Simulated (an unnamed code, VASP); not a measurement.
# Cross-check of Te2Mo between VASP and the unnamed code

Aim: how closely do two programs agree when they are given the same cell, functional and k mesh? The cell is taken from a series of runs on this material, whose earlier steps may have relaxed, scaled, displaced or heated it; both programs get it as it stands.

Program: the unnamed code. Level of theory: plane waves, with VASP 6.6.1 beside it; PBEsol. Results are calculated unless marked as measured.

### 1. Set-up

The cell holds 3 atoms: 1 Mo and 2 Te. Cell: a = 3.464 Å, b = 3.438 Å, c = 30.424 Å, α = 90.0°, β = 90.0°, γ = 120.2°. Vacuum lies along c.

Coordinates:

```
Mo Te
1.0
     3.46390    0.00000    0.00000
    -1.73195    2.97012    0.00000
     0.00000    0.00000   30.42400
Mo Te
1 2
Direct
  0.00000 0.00000 0.32869
  0.33436 0.66873 0.38972
  0.66564 0.33127 0.26765
```

### 2. VASP: zone-centre phonons, PBEsol

Second derivatives magnify differences that forces hide, and they need a tight electronic threshold.

Lines of VASP's logs that name or quote its potential files are left out.

The input, INCAR:

```
SYSTEM = Te2Mo
PREC = Accurate
ENCUT = 500
EDIFF = 1E-08
NELM = 120
ISMEAR = 1
SIGMA = 0.2
LREAL = .FALSE.
ALGO = Normal
GGA = PS
NBANDS = 19
LASPH = .TRUE.
LORBIT = 11
LWAVE = .FALSE.
LCHARG = .FALSE.
ISIF = 2
LDIPOL = .TRUE.
IDIPOL = 3
DIPOL = 0.5 0.5 0.329
LVHAR = .TRUE.
IBRION = 8
GGA_COMPAT = .FALSE.
NELMDL = -8
KPAR = 2
```

The input, POSCAR:

```
Te2Mo
1.0
    3.4638988553      0.0000000000      0.0000000000
   -1.7319494276      2.9701231731      0.0000000000
    0.0000000000      0.0000000000     30.4240000000
Mo Te
1 2
Direct
    0.0000000000      0.0000000000      0.3286878780
    0.3343649175      0.6687298350      0.3897207887
    0.6656350825      0.3312701650      0.2676549673
```

The input, KPOINTS:

```
Automatic mesh
0
Gamma
15 15 1
0 0 0
```

The projector-augmented-wave data sets are Mo_sv and Te (PBE family, release 64).

Run with:

```
$ mpirun -np 2 vasp_std
```

Numbers of over 12 decimals in the logs are rounded to 6 here.

The log of the run:

```text
[banner, memory and clock lines left out]
running    2 mpi-ranks, on    1 nodes
 distrk:  each k-point on    1 cores,    2 groups
 distr:  one band on    1 cores,    1 groups

 POSCAR found type information on POSCAR MoTe
 POSCAR found :  2 types and       3 ions
|                                                                             |
|               ----> ADVICE to this user running VASP <----                  |
|                                                                             |
|     You enforced a specific xc type in the INCAR file but a different       |
|     [... a line on the potential file left out ...]
|     I HOPE YOU KNOW WHAT YOU ARE DOING!                                     |
|                                                                             |

 LDA part: xc-table for (Slater+PW92), standard interpolation
 POSCAR, INCAR and KPOINTS ok, starting setup
 FFT: planning ... GRIDC
 FFT: planning ... GRID_SOFT
 FFT: planning ... GRID
 WAVECAR not read
 entering main loop
       N       E                     dE             d eps       ncg     rms          rms(c)
DAV:   1     0.127831435204E+03    0.12783E+03   -0.11964E+04  3456   0.964E+02
DAV:   2    -0.951224785459E+01   -0.13734E+03   -0.13533E+03  3454   0.192E+02
DAV:   3    -0.196537514996E+02   -0.10142E+02   -0.99847E+01  3492   0.459E+01
DAV:   4    -0.198555230102E+02   -0.20177E+00   -0.20108E+00  3552   0.659E+00
DAV:   5    -0.198579266906E+02   -0.24037E-02   -0.24020E-02  3393   0.788E-01
DAV:   6    -0.198579856565E+02   -0.58966E-04   -0.58964E-04  3618   0.101E-01
DAV:   7    -0.198579864368E+02   -0.78035E-06   -0.78018E-06  3372   0.119E-02
DAV:   8    -0.198579864597E+02   -0.22844E-07   -0.22577E-07  3667   0.156E-03    0.163E+01
DAV:   9    -0.193861712313E+02    0.47182E+00   -0.42753E+00  2549   0.119E+01    0.612E+00
DAV:  10    -0.194293298448E+02   -0.43159E-01   -0.52642E+00  2602   0.103E+01    0.458E+00
DAV:  11    -0.191095896696E+02    0.31974E+00   -0.17612E+00  2540   0.641E+00    0.149E+00
DAV:  12    -0.191144884630E+02   -0.48988E-02   -0.10581E-01  2934   0.172E+00    0.919E-01
DAV:  13    -0.191067436389E+02    0.77448E-02   -0.47667E-02  2659   0.126E+00    0.185E-01
DAV:  14    -0.191066981413E+02    0.45498E-04   -0.13837E-03  2918   0.220E-01    0.121E-01
[...]
DAV:  24    -0.191074219226E+02   -0.58222E-05   -0.15409E-07  2854   0.128E-03    0.114E-03
DAV:  25    -0.191074246075E+02   -0.26850E-05   -0.42761E-08  2593   0.492E-04    0.982E-04
DAV:  26    -0.191074263297E+02   -0.17222E-05   -0.16303E-08  2277   0.321E-04    0.409E-04
DAV:  27    -0.191074271885E+02   -0.85885E-06   -0.95766E-09  2491   0.390E-04    0.285E-04
DAV:  28    -0.191074273833E+02   -0.19482E-06    0.12720E-09  2171   0.133E-04    0.259E-04
DAV:  29    -0.191074274535E+02   -0.70138E-07    0.22820E-09  1939   0.978E-05    0.445E-05
DAV:  30    -0.191074274709E+02   -0.17403E-07    0.26250E-09  1792   0.542E-05    0.219E-05
DAV:  31    -0.191074274777E+02   -0.67816E-08    0.27139E-09  1718   0.231E-05
   1 F= -.19107427E+02 E0= -.19108660E+02  d E =0.369810E-02
 Linear response reoptimize wavefunctions to high precision
DAV:   1    -0.191074274793E+02   -0.16566E-08    0.27493E-09  1900   0.985E-06
DAV:   2    -0.191074274793E+02    0.21828E-10    0.27600E-09  1538   0.395E-06
DAV:   3    -0.191074274794E+02   -0.61846E-10    0.27660E-09  1489   0.206E-06
 Linear response DOF=           6
 Linear response progress:
  Degree of freedom:   1/  6
       N       E                     dE             d eps       ncg     rms          rms(c)
RMM:   1    -0.780223138797E+00   -0.78022E+00    0.41633E+00  2607   0.212E+01
RMM:   2    -0.578119708559E+00    0.20210E+00   -0.31010E-01  3684   0.380E+00    0.112E-01
RMM:   3    -0.578793915233E+00   -0.67421E-03   -0.53650E-03  4775   0.499E-01    0.578E-02
RMM:   4    -0.578188531056E+00    0.60538E-03   -0.42699E-04  5360   0.132E-01    0.232E-02
RMM:   5    -0.578008547337E+00    0.17998E-03   -0.69919E-05  5471   0.445E-02    0.460E-03
[...]
RMM:  10    -0.576584311001E+00    0.19412E-05   -0.53248E-07  5281   0.105E-03    0.972E-05
RMM:  11    -0.576585258772E+00   -0.94777E-06   -0.24833E-07  5469   0.567E-04    0.380E-05
RMM:  12    -0.576585529969E+00   -0.27120E-06   -0.97559E-08  5692   0.325E-04    0.153E-05
RMM:  13    -0.576585617495E+00   -0.87525E-07   -0.19421E-07  5946   0.180E-04    0.151E-05
RMM:  14    -0.576585909824E+00   -0.29233E-06   -0.22222E-08  5295   0.119E-04    0.578E-06
RMM:  15    -0.576585832521E+00    0.77303E-07   -0.70862E-09  4979   0.711E-05    0.934E-06
RMM:  16    -0.576585904865E+00   -0.72344E-07   -0.52141E-10  5472   0.469E-05    0.664E-06
RMM:  17    -0.576586048333E+00   -0.14347E-06   -0.24199E-08  5277   0.375E-05    0.182E-06
RMM:  18    -0.576586013885E+00    0.34448E-07   -0.97286E-09  4765   0.224E-05    0.155E-06
RMM:  19    -0.576586024275E+00   -0.10390E-07   -0.11367E-09  4529   0.156E-05    0.170E-06
RMM:  20    -0.576586059895E+00   -0.35620E-07   -0.13674E-09  5131   0.139E-05    0.262E-07
RMM:  21    -0.576586080498E+00   -0.20602E-07   -0.14875E-09  5084   0.112E-05    0.142E-06
RMM:  22    -0.576586067355E+00    0.13142E-07   -0.17801E-10  3204   0.923E-06    0.556E-07
[...]
RMM:   8    -0.697894229662E+00   -0.11591E-03   -0.33938E-05  4744   0.204E-02    0.822E-03
RMM:   9    -0.697912676041E+00   -0.18446E-04   -0.16109E-06  5535   0.655E-03    0.801E-03
RMM:  10    -0.698008120440E+00   -0.95444E-04    0.66242E-07  4383   0.690E-03    0.373E-03
RMM:  11    -0.698126814313E+00   -0.11869E-03   -0.63539E-06  4431   0.826E-03    0.383E-03
RMM:  12    -0.698155585439E+00   -0.28771E-04   -0.75400E-07  5045   0.384E-03    0.164E-03
RMM:  13    -0.698173750217E+00   -0.18165E-04   -0.25960E-06  4563   0.361E-03    0.170E-03
RMM:  14    -0.698176325654E+00   -0.25754E-05   -0.14140E-06  4779   0.189E-03    0.163E-03
[...]
RMM:  21    -0.698153251464E+00    0.22362E-06    0.98223E-09  4592   0.553E-05    0.372E-05
RMM:  22    -0.698153361969E+00   -0.11050E-06   -0.49874E-08  4869   0.212E-05    0.222E-05
RMM:  23    -0.698153629694E+00   -0.26773E-06   -0.66382E-08  4900   0.194E-05    0.555E-06
RMM:  24    -0.698153804300E+00   -0.17461E-06    0.48863E-08  4873   0.129E-05    0.426E-06
RMM:  25    -0.698154102721E+00   -0.29842E-06   -0.46395E-08  4536   0.122E-05    0.426E-06
RMM:  26    -0.698154168273E+00   -0.65552E-07   -0.19008E-08  4423   0.935E-06    0.247E-06
RMM:  27    -0.698154184754E+00   -0.16481E-07    0.36186E-08  3817   0.913E-06    0.374E-07
RMM:  28    -0.698154189898E+00   -0.51431E-08    0.28805E-08  2911   0.780E-06    0.362E-07
 first order change of Fermi-energy   0.11097E+00
 force on displaced ion       1 direction 3 :  -0.000  -0.105 -43.236
 Linear response progress:
  Degree of freedom:   4/  6
       N       E                     dE             d eps       ncg     rms          rms(c)
RMM:   1    -0.395845508994E-01   -0.39585E-01   -0.13211E-02 10630   0.921E-01
RMM:   2    -0.361510851668E-01    0.34335E-02   -0.40005E-03  7312   0.300E-01    0.691E-02
RMM:   3    -0.362101521560E-01   -0.59067E-04   -0.27912E-04  7339   0.743E-02    0.394E-02
RMM:   4    -0.362160495665E-01   -0.58974E-05   -0.20783E-05  7602   0.233E-02    0.243E-02
RMM:   5    -0.362260324714E-01   -0.99829E-05   -0.78547E-06  7172   0.157E-02    0.268E-03
RMM:   6    -0.362199668712E-01    0.60656E-05   -0.34085E-07  7825   0.410E-03    0.874E-04
RMM:   7    -0.362173255872E-01    0.26413E-05    0.56501E-08  7459   0.114E-03    0.638E-04
RMM:   8    -0.362168289815E-01    0.49661E-06   -0.31734E-08  7318   0.507E-04    0.484E-04
RMM:   9    -0.362165732727E-01    0.25571E-06   -0.11315E-08  7575   0.233E-04    0.751E-05
RMM:  10    -0.362165606071E-01    0.12666E-07    0.59506E-10  8323   0.733E-05    0.380E-05
RMM:  11    -0.362165566645E-01    0.39425E-08   -0.69938E-09  7677   0.195E-05    0.176E-05
 first order change of Fermi-energy  -0.27713E-03
 force on displaced ion       2 direction 1 :  -4.996   0.002   0.001
 Linear response progress:
  Degree of freedom:   5/  6
       N       E                     dE             d eps       ncg     rms          rms(c)
RMM:   1    -0.393589035127E-01   -0.39359E-01   -0.14565E-02  6028   0.916E-01
RMM:   2    -0.358630146678E-01    0.34959E-02   -0.40317E-03  4127   0.298E-01    0.690E-02
RMM:   3    -0.359190378167E-01   -0.56023E-04   -0.27623E-04  4125   0.734E-02    0.391E-02
RMM:   4    -0.359247086514E-01   -0.56708E-05   -0.20053E-05  4299   0.232E-02    0.243E-02
RMM:   5    -0.359340798672E-01   -0.93712E-05   -0.45437E-06  4004   0.160E-02    0.454E-03
RMM:   6    -0.359320572582E-01    0.20226E-05   -0.17126E-06  4021   0.603E-03    0.191E-03
RMM:   7    -0.359267212745E-01    0.53360E-05   -0.22707E-07  4343   0.238E-03    0.566E-04
RMM:   8    -0.359252861585E-01    0.14351E-05   -0.52664E-08  4511   0.584E-04    0.414E-04
RMM:   9    -0.359250711188E-01    0.21504E-06    0.19671E-08  4245   0.216E-04    0.113E-04
RMM:  10    -0.359250206383E-01    0.50481E-07    0.62639E-10  4596   0.792E-05    0.470E-05
RMM:  11    -0.359249925138E-01    0.28124E-07    0.35581E-09  4394   0.250E-05    0.122E-05
RMM:  12    -0.359249953697E-01   -0.28558E-08    0.21753E-09  4342   0.134E-05    0.252E-06
 first order change of Fermi-energy  -0.13167E-01
 force on displaced ion       2 direction 2 :  -0.000  -5.074  -0.058
 Linear response progress:
  Degree of freedom:   6/  6
       N       E                     dE             d eps       ncg     rms          rms(c)
RMM:   1    -0.128334335274E+00   -0.12833E+00   -0.49457E-02  6307   0.174E+00
RMM:   2    -0.885855681376E-01    0.39749E-01   -0.14751E-02  4245   0.598E-01    0.331E-01
RMM:   3    -0.843904255407E-01    0.41951E-02   -0.27164E-02  4337   0.502E-01    0.248E-01
[... 3 lines left out ...]
RMM:   7    -0.810129754821E-01   -0.48969E-04   -0.36342E-05  3885   0.329E-02    0.145E-02
RMM:   8    -0.810909781210E-01   -0.78003E-04   -0.85519E-06  4413   0.114E-02    0.382E-03
RMM:   9    -0.811427177611E-01   -0.51740E-04   -0.26995E-06  4145   0.379E-03    0.174E-03
RMM:  10    -0.811661675132E-01   -0.23450E-04   -0.18812E-06  3995   0.236E-03    0.919E-04
RMM:  11    -0.812083766964E-01   -0.42209E-04   -0.21776E-06  4003   0.259E-03    0.825E-04
RMM:  12    -0.812133361968E-01   -0.49595E-05   -0.15849E-06  4367   0.139E-03    0.567E-04
RMM:  13    -0.812195082762E-01   -0.61721E-05   -0.14676E-06  4192   0.842E-04    0.191E-04
RMM:  14    -0.812201327548E-01   -0.62448E-06   -0.17246E-06  4676   0.935E-04    0.186E-04
[...]
RMM:  22    -0.812156484913E-01   -0.83659E-07   -0.14446E-06  3661   0.104E-05    0.292E-06
RMM:  23    -0.812157587750E-01   -0.11028E-06   -0.15143E-06  3699   0.961E-06    0.166E-06
RMM:  24    -0.812158305197E-01   -0.71745E-07   -0.15438E-06  3557   0.842E-06    0.647E-07
RMM:  25    -0.812158459581E-01   -0.15438E-07   -0.15732E-06  2762   0.739E-06    0.276E-07
RMM:  26    -0.812158516425E-01   -0.56844E-08   -0.14857E-06  2819   0.729E-06    0.253E-07
RMM:  27    -0.812158537896E-01   -0.21471E-08   -0.15193E-06  2009   0.685E-06    0.252E-07
RMM:  28    -0.812158544326E-01   -0.64299E-09   -0.15354E-06  1657   0.679E-06    0.129E-07
RMM:  29    -0.812158564987E-01   -0.20661E-08   -0.15008E-06  1894   0.681E-06    0.978E-08
 first order change of Fermi-energy  -0.14286E+00
 force on displaced ion       2 direction 3 :  -0.000  -0.061  -4.502
 Linear response finished
```

Parts of OUTCAR (step 2):

```text
ion  position               nearest neighbor table
   1  0.000  0.000  0.329-   2 2.72   3 2.72   3 2.72   2 2.72   3 2.72   2 2.72
   2  0.334  0.669  0.390-   1 2.72   1 2.72   1 2.72
   3  0.666  0.331  0.268-   1 2.72   1 2.72   1 2.72

  LATTYP: Found a base centered orthorhombic cell.
 ALAT       =     3.4638988553
 B/A-ratio  =     1.7149017897
 C/A-ratio  =     8.7831663888

 Subroutine GETGRP returns: Found  4 space group operations
 (whereof  2 operations were pure point group operations)

The static configuration has the point symmetry C_1h.
 The point group associated with its full space group is C_2h.

 Found     64 irreducible k-points:

   k-points           NKPTS =     64   k-points in BZ     NKDIM =     64   number of bands    NBANDS=     19

   dimension x,y,z NGX =    28 NGY =   28 NGZ =  224
   dimension x,y,z NGXF=    56 NGYF=   56 NGZF=  448

   ENCUT  =  500.0 eV  36.75 Ry    6.06 a.u.   6.32  6.27 55.47*2*pi/ulx,y,z

   NELECT =      26.0000    total number of electrons

 k-points in reciprocal lattice and weights: Automatic mesh
   0.00000000  0.00000000  0.00000000       0.004
   0.06666667 -0.00000000  0.00000000       0.018
   0.13333333 -0.00000000  0.00000000       0.018
   0.20000000 -0.00000000  0.00000000       0.018
   0.26666667 -0.00000000  0.00000000       0.018
   0.33333333  0.00000000  0.00000000       0.018
   0.40000000  0.00000000  0.00000000       0.018
   0.46666667 -0.00000000  0.00000000       0.018
   0.00000000  0.06666667  0.00000000       0.009
[...]
0.00000000  0.46666667  0.00000000       0.009
   0.06666667  0.46666667  0.00000000       0.009

 dipolmoment           0.000000      0.000000      0.000000 electrons x Angstroem

 average (electrostatic) potential at core
       1 -82.9894       2 -95.7863       3 -95.7863

  Total       -0.5674087      0.0486443      0.0925356      0.0000000      0.0005320      0.0000000
  in kB       -2.9043612      0.2489926      0.4736563      0.0000000      0.0027229      0.0000000
  external PRESSURE =      -0.7272374 kB  Pullay stress =       0.0000000 kB

  energy-cutoff  :      500.00
  volume of cell :      313.01
      direct lattice vectors                 reciprocal lattice vectors
     3.463898855  0.000000000  0.000000000     0.288692032  0.168343187  0.000000000
    -1.731949428  2.970123173  0.000000000     0.000000000  0.336686374  0.000000000
     0.000000000  0.000000000 30.424000000     0.000000000  0.000000000  0.032868788

 POSITION                                       TOTAL-FORCE (eV/Angst)
 -----------------------------------------------------------------------------------
      0.00000      0.00000     10.00000         0.000000      0.000000     -0.000000
      0.00000      1.98621     11.85687        -0.000000     -0.000008      0.027279
      1.73195      0.98391      8.14313         0.000000      0.000008     -0.027279
 -----------------------------------------------------------------------------------
    total drift:                                0.000000     -0.000001      0.000037

 Eigenvectors and eigenvalues of the dynamical matrix
 ----------------------------------------------------

   1 f  =   10.802401 THz    67.873486 2PiTHz  360.329303 cm-1    44.675120 meV
             X         Y         Z           dx          dy          dz
      0.000000  0.000000 10.000000     0.000000    0.003438    0.974432
      0.000000  1.986210 11.856865    -0.000000   -0.001411   -0.158849
      1.731949  0.983913  8.143135    -0.000000   -0.001411   -0.158849

   2 f  =    5.412860 THz    34.010003 2PiTHz  180.553576 cm-1    22.385780 meV
             X         Y         Z           dx          dy          dz
      0.000000  0.000000 10.000000     0.000000    0.852731   -0.004504
      0.000000  1.986210 11.856865    -0.000000   -0.369341   -0.001306
      1.731949  0.983913  8.143135    -0.000000   -0.369341   -0.001306

   3 f  =    5.341983 THz    33.564671 2PiTHz  178.189381 cm-1    22.092658 meV
             X         Y         Z           dx          dy          dz
      0.000000  0.000000 10.000000    -0.852762    0.000000   -0.000000
      0.000000  1.986210 11.856865     0.369322   -0.000000   -0.000000
      1.731949  0.983913  8.143135     0.369322   -0.000000   -0.000000

   4 f  =    4.879449 THz    30.658484 2PiTHz  162.760906 cm-1    20.179771 meV
             X         Y         Z           dx          dy          dz
      0.000000  0.000000 10.000000     0.000000    0.000000    0.000000
      0.000000  1.986210 11.856865    -0.000000   -0.007472   -0.707067
      1.731949  0.983913  8.143135     0.000000    0.007472    0.707067

   5 f  =    3.382485 THz    21.252777 2PiTHz  112.827541 cm-1    13.988826 meV
             X         Y         Z           dx          dy          dz
      0.000000  0.000000 10.000000    -0.000000   -0.000000    0.000000
      0.000000  1.986210 11.856865    -0.000000   -0.707067    0.007472
      1.731949  0.983913  8.143135     0.000000    0.707067   -0.007472

   6 f  =    3.369515 THz    21.171286 2PiTHz  112.394916 cm-1    13.935187 meV
             X         Y         Z           dx          dy          dz
      0.000000  0.000000 10.000000    -0.000000    0.000000    0.000000
      0.000000  1.986210 11.856865     0.707107   -0.000000    0.000000
      1.731949  0.983913  8.143135    -0.707107    0.000000   -0.000000

   7 f/i=    0.002387 THz     0.014996 2PiTHz    0.079609 cm-1     0.009870 meV
             X         Y         Z           dx          dy          dz
      0.000000  0.000000 10.000000    -0.000000    0.522333   -0.000154
      0.000000  1.986210 11.856865    -0.000000    0.602979   -0.000178
      1.731949  0.983913  8.143135    -0.000000    0.602979   -0.000178

   8 f/i=    0.002558 THz     0.016071 2PiTHz    0.085316 cm-1     0.010578 meV
             X         Y         Z           dx          dy          dz
      0.000000  0.000000 10.000000     0.522300    0.000000   -0.000000
      0.000000  1.986210 11.856865     0.602993    0.000000   -0.000000
      1.731949  0.983913  8.143135     0.602993    0.000000   -0.000000

   9 f/i=    3.621196 THz    22.752644 2PiTHz  120.790088 cm-1    14.976055 meV
             X         Y         Z           dx          dy          dz
      0.000000  0.000000 10.000000     0.000000    0.002544    0.224636
      0.000000  1.986210 11.856865    -0.000000   -0.000870    0.689032
      1.731949  0.983913  8.143135    -0.000000   -0.000870    0.689032

 ELASTIC MODULI CONTR FROM IONIC RELAXATION (kBar)
 Direction    XX          YY          ZZ          XY          YZ          ZX
 --------------------------------------------------------------------------------
 XX        -106.8476    -62.1844   -195.2943     -0.0000     65.9899      0.0000
 YY         -62.1844   -105.4446   -193.4160     -0.0000    -68.6002     -0.0000
 ZZ        -195.2943   -193.4160   -448.8073     -0.0000     -2.6183     -0.0000
 XY          -0.0000     -0.0000     -0.0000    -21.9158     -0.0000     61.0006
 YZ          65.9899    -68.6002     -2.6183     -0.0000   -206.0934     -0.0000
 ZX           0.0000     -0.0000     -0.0000     61.0006     -0.0000   -169.7894
 --------------------------------------------------------------------------------

 vacuum level on the upper side and lower side of the slab         3.068         3.068
```

This run has no spin polarisation, so a moment on Mo, if there is one, isn't seen. Energies printed during the response cycles are not total energies of the cell. The PAW data sets were made with PBE, which is usual practice but a small mismatch for other functionals.

### Correction: the dipole correction in a response run

The input of VASP's phonon run in step 2 combines linear response (IBRION = 8) with the dipole correction (LDIPOL). VASP doesn't warn of that, but in this version the combination can spoil the modes that move atoms along the normal. The modes show it: a free slab can be moved in any direction at no cost, so three of them must be zero, yet only two lie within 10 cm⁻¹ of zero.

The rerun leaves the dipole correction out. Changes to INCAR:

```diff
-LDIPOL = .TRUE.
-IDIPOL = 3
-DIPOL = 0.5 0.5 0.329
-LVHAR = .TRUE.
-KPAR = 2
+KPAR = 16
```

KPAR shares the k points among the ranks. Before and after:

| run | LDIPOL |
| --- | --- |
| first run | on |
| rerun | off |
| finite displacements | on |

The modes in cm⁻¹, with imaginary ones negative and each column sorted, so that a row need not be the same vibration throughout:

| no. | first run | rerun | finite displacements |
| --- | --- | --- | --- |
| 1 | -120.8 | -0.1 | -0.1 |
| 2 | -0.1 | -0.1 | -0.1 |
| 3 | -0.1 | 0.0 | 0.0 |
| 4 | 112.4 | 112.4 | 112.3 |
| 5 | 112.8 | 112.8 | 112.8 |
| 6 | 162.8 | 162.7 | 162.7 |
| 7 | 178.2 | 178.2 | 178.2 |
| 8 | 180.6 | 180.5 | 180.5 |
| 9 | 360.3 | 251.9 | 250.6 |

Finite displacements (IBRION = 6) are an independent check, and do work with the dipole correction. Row by row, the rerun and that check differ by at most 1.3 cm⁻¹. The first run was on 2 MPI ranks of AMD EPYC 7R43 (Zen 3), shared host. The new runs used another build of VASP 6.6.1, on 16 MPI ranks of AMD EPYC (Zen 4) in a virtual machine, shared host.

Row by row, the first run and the rerun differ most at no. 1 (-120.8 against -0.1 cm⁻¹) and no. 9 (360.3 against 251.9 cm⁻¹). The new values replace the first ones. The other numbers above are still those of the first settings.

[end of part 1 of 2]

[Lines on the potential files, build, host, timing and source positions are cut from VASP's logs without a mark.]

[Logs are printed without paths, hosts, clocks, repeated set-up lines and the standing remarks that a program may print on its own settings, such as how far it seeks lower states.]

[Hosts, paths, dates, database ids (printed as entryN), source tags and the programs' standing remarks are cut or masked in the printed files.]

[VASP runs that did not converge can be left out without a line of their own.]
